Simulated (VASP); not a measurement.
A run of VASP 6.6.1 is set up as follows.

File POSCAR:

```
Si
1.0
    0.0000000000      2.7155000000      2.7155000000
    2.7155000000      0.0000000000      2.7155000000
    2.7155000000      2.7155000000      0.0000000000
Si
2
Direct
    0.0000000000      0.0000000000      0.0000000000
    0.2500000000      0.2500000000      0.2500000000
```

Contents of INCAR.step1:

```
SYSTEM = Si
ALGO = Normal
EDIFF = 1E-8
ENCUT = 500
GGA = PE
ISMEAR = 0
LASPH = .TRUE.
LCHARG = .FALSE.
LREAL = .FALSE.
LWAVE = .TRUE.
NELM = 100
PREC = Accurate
SIGMA = 0.01
```

File INCAR.step2:

```
SYSTEM = Si
ALGO = Exact
EDIFF = 1E-8
ENCUT = 500
GGA = PE
ISMEAR = 0
ISTART = 1
LASPH = .TRUE.
LCHARG = .FALSE.
LOPTICS = .TRUE.
LREAL = .FALSE.
LWAVE = .TRUE.
NBANDS = 287
NELM = 1
PREC = Accurate
SIGMA = 0.01
```

File INCAR.step3:

```
SYSTEM = Si
ALGO = EVGW0
EDIFF = 1E-8
ENCUT = 500
ENCUTGW = 143.3
GGA = PE
ISMEAR = 0
ISTART = 1
LASPH = .TRUE.
LCHARG = .FALSE.
LREAL = .FALSE.
LWAVE = .FALSE.
NBANDS = 287
NBANDSGW = 12
NELMGW = 1
NOMEGA = 48
PREC = Accurate
PRECFOCK = Fast
SIGMA = 0.01
```

The input KPOINTS:

```
k-points
0
G
  2 2 2
  0 0 0
```

Potentials or basis: VASP PAW PBE potentials, release 64 (Si_GW).

Launch:

```sh
$ cat potpaw_PBE.64/Si_GW/POTCAR > POTCAR
$ cp INCAR.step1 INCAR
$ mpirun -np 1 vasp_std > vasp.out
$ cp INCAR.step2 INCAR
$ mpirun -np 1 vasp_std > vasp.out
$ cp INCAR.step3 INCAR
$ mpirun -np 1 vasp_std > vasp.out
```

(1) What does it give for the quasiparticle gap?

(2) What does it give for the least direct quasiparticle gap?

(3) Predict the band gap on the k mesh, mean-field level.

Answers

(1) 1.14 eV.

(2) 3.18 eV.

(3) 0.60 eV, indirect (least direct gap 2.44 eV).

Caveat: the k points lie up to 1.00 Å⁻¹ apart; screening cutoff and mesh are small and nothing is extrapolated, so the quasiparticle values aren't converged.

Run time: the VASP run behind this (2 atoms in its input) took 36 s of wall time on one MPI rank of AMD EPYC 9R45 (Zen 5). The host was shared with other jobs.

A closer look at the VASP input:

The output of the VASP run above holds a warning:

```
Automatic setting of frequency mesh for GW failed. Frequency mesh
properly not suitable for determining QP energies. Consider
increasing number of kpoints.
```

The frequency grid, with NOMEGA = 48 and OMEGAMAX left to VASP, is too coarse for a Kohn–Sham gap of 0.60 eV. The warning speaks of k-points, but it appears when OMEGAMAX/NOMEGA is more than about half the Kohn–Sham gap, and a denser frequency grid ends it on the same k mesh.

The run was repeated with these lines in the INCAR, and nothing else changed:

```
NOMEGA = 112
OMEGAMAX = 30
```

The warning no longer appears. A third run, with NOMEGA = 208, tests whether that is enough.

|  | first run | second run | third run |
| --- | --- | --- | --- |
| quasiparticle gap (eV) | 1.14 | 1.13 | 1.07 |
| least direct quasiparticle gap (eV) | 3.18 | 3.19 | 3.13 |

The gap is not yet settled: the two finer grids differ by 0.06 eV. VASP's default broadening (CSHIFT) shrinks with the grid's spacing, so finer grids also sharpen the poles, and the three values, 1.07 to 1.14 eV, show the uncertainty from this source. The k mesh, the bands and the response cutoff are unchanged, so this says nothing about their convergence.

All runs used VASP 6.6.1, the later ones in a build with local bug fixes that don't change this comparison. The second took 24 s on one core of an Intel Xeon 6975P-C, on a shared host.
